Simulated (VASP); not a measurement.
# SnSe2 (P-3m1) in VASP: further runs, part 2 of 2

VASP 6.6.1. The steps go on from the part before.

## 3. G0W0 quasiparticle levels, LDA

File POSCAR:

```
SnSe2
1.0
    3.8251493193      0.0000000000      0.0000000000
   -1.9125746596      3.3126764838      0.0000000000
    0.0000000000      0.0000000000      6.2270792392
Sn Se
1 2
Direct
    0.0000000000      0.0000000000      0.0000000000
    0.3333333333      0.6666666667      0.2530782152
    0.6666666667      0.3333333333      0.7469217848
```

File INCAR.step1:

```
SYSTEM = SnSe2
PREC     = Accurate       ! precision mode
ENCUT    = 500            ! plane-wave cutoff, eV
EDIFF    = 1E-8           ! SCF threshold, eV
ISMEAR   = 0              ! smearing method
SIGMA    = 0.01           ! smearing width, eV
LREAL    = .False.        ! projectors in reciprocal space
LASPH    = .True.         ! aspherical terms in the spheres
NELM     = 100            ! most SCF steps
ALGO     = Normal         ! electronic algorithm
LWAVE    = .True.         ! write WAVECAR
LCHARG   = .False.        ! write CHGCAR
```

File INCAR.step2:

```
SYSTEM = SnSe2
PREC     = Accurate       ! precision mode
ENCUT    = 500            ! plane-wave cutoff, eV
EDIFF    = 1E-8           ! SCF threshold, eV
ISMEAR   = 0              ! smearing method
SIGMA    = 0.01           ! smearing width, eV
LREAL    = .False.        ! projectors in reciprocal space
LASPH    = .True.         ! aspherical terms in the spheres
NELM     = 1              ! most SCF steps
ALGO     = Exact          ! electronic algorithm
LWAVE    = .True.         ! write WAVECAR
LCHARG   = .False.        ! write CHGCAR
NBANDS   = 43             ! bands
LOPTICS  = .True.         ! frequency-dependent dielectric function
ISTART   = 1
```

File INCAR.step3:

```
SYSTEM = SnSe2
PREC     = Accurate       ! precision mode
ENCUT    = 500            ! plane-wave cutoff, eV
EDIFF    = 1E-8           ! SCF threshold, eV
ISMEAR   = 0              ! smearing method
SIGMA    = 0.01           ! smearing width, eV
LREAL    = .False.        ! projectors in reciprocal space
LASPH    = .True.         ! aspherical terms in the spheres
ALGO     = EVGW0          ! electronic algorithm
LWAVE    = .False.        ! write WAVECAR
LCHARG   = .False.        ! write CHGCAR
NELMGW   = 1            
NBANDS   = 43             ! bands
ENCUTGW  = 60             ! cutoff of the response function
NOMEGA   = 48             ! frequency points
PRECFOCK = Fast         
ISTART   = 1            
NBANDSGW = 21
```

File KPOINTS:

```
Automatic mesh
0
Gamma
  6 6 2
  0 0 0
```

Potentials or basis: VASP PAW LDA potentials, release 64 (Sn_d_GW, Se_GW).

Started as:

```sh
$ cat potpaw_LDA.64/Sn_d_GW/POTCAR potpaw_LDA.64/Se_GW/POTCAR > POTCAR
$ cp INCAR.step1 INCAR
$ mpirun -np 1 vasp_std > vasp.out
$ cp INCAR.step2 INCAR
$ mpirun -np 1 vasp_std > vasp.out
$ cp INCAR.step3 INCAR
$ mpirun -np 1 vasp_std > vasp.out
```

OUTCAR:

```text
SYSTEM = SnSe2
   PREC = Accurate
   ENCUT = 500
   EDIFF = 1E-8
   ISMEAR = 0
   LREAL = .False.
   LASPH = .True.
   NELMGW = 1
   ENCUTGW = 60
   PRECFOCK = Fast
   ISTART = 1

 ion  position               nearest neighbor table
   1  0.000  0.000  0.000-   2 2.71   3 2.71   2 2.71   3 2.71   3 2.71   2 2.71
   2  0.333  0.667  0.253-   1 2.71   1 2.71   1 2.71
   3  0.667  0.333  0.747-   1 2.71   1 2.71   1 2.71

  LATTYP: Found a hexagonal cell.
 ALAT       =     3.8251493193
 C/A-ratio  =     1.6279310216

  Lattice vectors:

 A1 = (   3.8251493193,   0.0000000000,   0.0000000000)
 A2 = (  -1.9125746596,   3.3126764838,   0.0000000000)
 A3 = (   0.0000000000,   0.0000000000,   6.2270792392)

Analysis of symmetry for initial positions (statically):
=====================================================================
 Subroutine PRICEL returns:
 Original cell was already a primitive cell.

 Routine SETGRP: Setting up the symmetry group for a
 hexagonal supercell.

 Subroutine GETGRP returns: Found 12 space group operations
 (whereof 12 operations were pure point group operations)
 out of a pool of 24 trial point group operations.

The static configuration has the point symmetry D_3d.

Analysis of symmetry for dynamics (positions and initial velocities):
=====================================================================
 Subroutine PRICEL returns:
 Original cell was already a primitive cell.

 Routine SETGRP: Setting up the symmetry group for a
 hexagonal supercell.

 Subroutine GETGRP returns: Found 12 space group operations
 (whereof 12 operations were pure point group operations)
 out of a pool of 24 trial point group operations.

The dynamic configuration has the point symmetry D_3d.

 Subroutine INISYM returns: Found 12 space group operations
[... 77 lines left out ...]
   NGXF,Y,Z  is equivalent  to a cutoff of  24.34, 24.34, 25.63 a.u.
 SYSTEM =  SnSe2
   PREC   = accura    normal or accurate (medium, high low for compatibility)
   ISTART =      1    job   : 0-new  1-cont  2-samecut
   ICHARG =      0    charge: 1-file 2-atom 10-const
   ISPIN  =      1    spin polarized calculation?
   LNONCOLLINEAR =      F non collinear calculations
   LSORBIT =      F    spin-orbit coupling
   LASPH  =      T    aspherical Exc in radial PAW
   ENCUT  =  500.0 eV  36.75 Ry    6.06 a.u.   6.97  6.97 11.35*2*pi/ulx,y,z
   NELM   =     60;   NELMIN=  2; NELMDL=  0     # of ELM steps
   EDIFF  = 0.1E-07   stopping-criterion for ELM
   LREAL  =      F    real-space projection
   EDIFFG = 0.1E-06   stopping-criterion for IOM
   NSW    =      0    number of steps for IOM
   IBRION =     -1    ionic relax: 0-MD 1-quasi-New 2-CG
   NFREE  =      0    steps in history (QN), initial steepest desc. (CG)
   ISIF   =      0    stress and relaxation
   ISYM   =      3    0-nonsym 1-usesym 2-fastsym
   POTIM  = 0.5000    time-step for ionic-motion
   TEBEG  =    0.0;   TEEND  =   0.0 temperature during run
   PSTRESS=    0.0 pullay stress
   NELECT =      26.0000    total number of electrons
   NUPDOWN=      -1.0000    fix difference up-down
   EMIN   =  10.00;   EMAX   =-10.00  energy-range for DOS
   EFERMI =   0.00;   METHOD = LEGACY
   ISMEAR =     0;   SIGMA  =   0.01  broadening in eV -4-tet -1-fermi 0-gaus
   EFERMI_NEDOS =   21; number of points for ismear=-14 and -15
   IALGO  =     38    algorithm
   IMIX   =      4    mixing-type and parameters
     AMIX     =   0.40;   BMIX     =  1.00
     AMIX_MAG =   1.60;   BMIX_MAG =  1.00
  volume/ion in A,a.u.               =      26.30       177.50
  Fermi-wavevector in a.u.,A,eV,Ry     =   1.130738  2.136785 17.395981  1.278569
  Thomas-Fermi vector in A             =   2.267435
   LORBIT       =      0    0 simple, 1 ext, 2 COOP (PROOUT), +10 PAW based schemes
   GGA     = CA    functional components
   LHFCALC =     T    Hartree Fock is set to
   PRECFOCK=fast      Normal, Fast or Accurate (Low or Medium for compatibility)
   ENCUT4O =  -1.0   cutoff for four orbital integrals eV
   NKREDX  =     1    reduce k-point grid by
   NKREDY  =     1    reduce k-point grid by
   NKREDZ  =     1    reduce k-point grid by
   AEXX    =    1.0000 exact exchange contribution
   HFSCREEN=    0.0000 screening length (either q_TF or 0.3 A-1)
   HFSCREENC=   0.0000 screening length for correlation (either q_TF or 0.3 A-1)
   ENCUTFOCK=  -1.0 apply spherical cutoff to Coloumb kernel
   IVDW    =     0    specifies the selected vdW correction
   LEPSILON=     F    determine dielectric tensor
   LRPA    =     F    only Hartree local field effects (RPA)
   LRPAFORCE           =     F    calculate RPA forces
   ENCUTGW             =  60.0    cutoff for response function in eV
   ENCUTGWSOFT         =  48.0    soft cutoff for Coulomb kernel in GW response function in eV
   ENCUTLF             =  -1.0    cutoff for local field effects
   NELMGW              =     1    number of iterations in solving QP/BSE equation
   NELMHF              =     1    number of iterations in the inner HF iteration
   NKREDLFX            =     1    NKREDLFY  =   1   NKREDLFZ  =   1
 non-spin polarized calculation
 Gauss-broadening in eV      SIGMA  =   0.01
  energy-cutoff  :      500.00
  volume of cell :       78.91
 maximum number of plane-waves:      2020
 NGX is ok and might be reduce to    28
  NGX = 16; NGY = 16; NGZ = 28
   NGX = 13   NGY = 13   NGZ = 23
 maximum number of plane-waves:        97
 NGX is ok and might be reduce to    10

 QP shifts <psi_nk| G(iteration)W_0 |psi_nk>: iteration 1
 for sc-GW calculations column KS-energies equals QP-energies in previous step
 and V_xc(KS)=  KS-energies - (<T + V_ion + V_H > + <T+V_H+V_ion>^1  + <V_x>^1)

 k-point   1 :       0.0000    0.0000    0.0000
  band No.  KS-energies  QP-energies   sigma(KS)   V_xc(KS)     V^pw_x(r,r')   Z            occupation Imag(sigma)

      1     -18.1001     -20.1458     -20.4027     -17.4508     -27.0854       0.6930       2.0000       0.3604
      2     -18.1001     -20.1458     -20.4027     -17.4508     -27.0854       0.6930       2.0000       0.3604
      3     -18.0601     -20.0603     -20.3373     -17.4249     -26.9761       0.6868       2.0000       0.2923
      4     -18.0483     -20.0733     -20.3838     -17.4580     -27.0209       0.6921       2.0000       0.2979
      5     -18.0483     -20.0733     -20.3838     -17.4580     -27.0209       0.6921       2.0000       0.2979
      6     -10.7588     -10.2450     -11.5031     -12.3056     -19.6302       0.6404       2.0000       1.6368
[... 338 lines left out ...]
     20      12.1063      13.2090      -8.4765      -9.9122      -4.3000       0.7681       0.0000      -0.3152
     21      12.1403      13.2209      -8.3553      -9.7540      -4.1944       0.7726       0.0000      -0.3061
```

Wall time 14 min (1 thread of Intel Xeon 8259CL, shared host); peak memory 1.5 GiB.

Results:

```
Quasiparticle gap                                   : 1.29 eV
Least direct quasiparticle gap                      : 1.72 eV
Band gap of the starting levels on the mesh         : 0.67 eV
Least direct gap of the starting levels on the mesh : 0.92 eV
```

Caveat: the k points lie up to 0.50 Å⁻¹ apart; screening cutoff and mesh are small and nothing is extrapolated, so the quasiparticle values aren't converged; spin-orbit coupling is left out, which moves the levels of the heavy elements.

Refining the calculation:

The output of one of the VASP runs behind these results (SnSe2, GW on LDA, 6×6×2 mesh) holds a warning:

```
Automatic setting of frequency mesh for GW failed. Frequency mesh
properly not suitable for determining QP energies. Consider
increasing number of kpoints.
```

The frequency grid, with NOMEGA = 48 and OMEGAMAX left to VASP, is too coarse for a Kohn–Sham gap of 0.67 eV. The warning speaks of k-points, but it appears when OMEGAMAX/NOMEGA is more than about half the Kohn–Sham gap, and a denser frequency grid ends it on the same k mesh.

The run was repeated with these lines in the INCAR, all else as before:

```
NOMEGA = 112
OMEGAMAX = 30
```

The warning no longer appears. A third run, with NOMEGA = 208, tests whether that is enough.

|  | first run | second run | third run |
| --- | --- | --- | --- |
| quasiparticle gap (eV) | 1.29 | 1.26 | 1.24 |
| least direct quasiparticle gap (eV) | 1.72 | 1.70 | 1.67 |

Here the coarse grid did little harm: the three values of the gap lie within 0.05 eV, and those of the direct gap within 0.05 eV. That could only be known by checking. The k mesh, the bands and the response cutoff are unchanged, so this says nothing about their convergence.

All runs used VASP 6.6.1, the later ones in a build with local bug fixes that don't change this comparison. The second took 10 min on one core of an Intel Xeon Platinum 8375C, on a shared host.
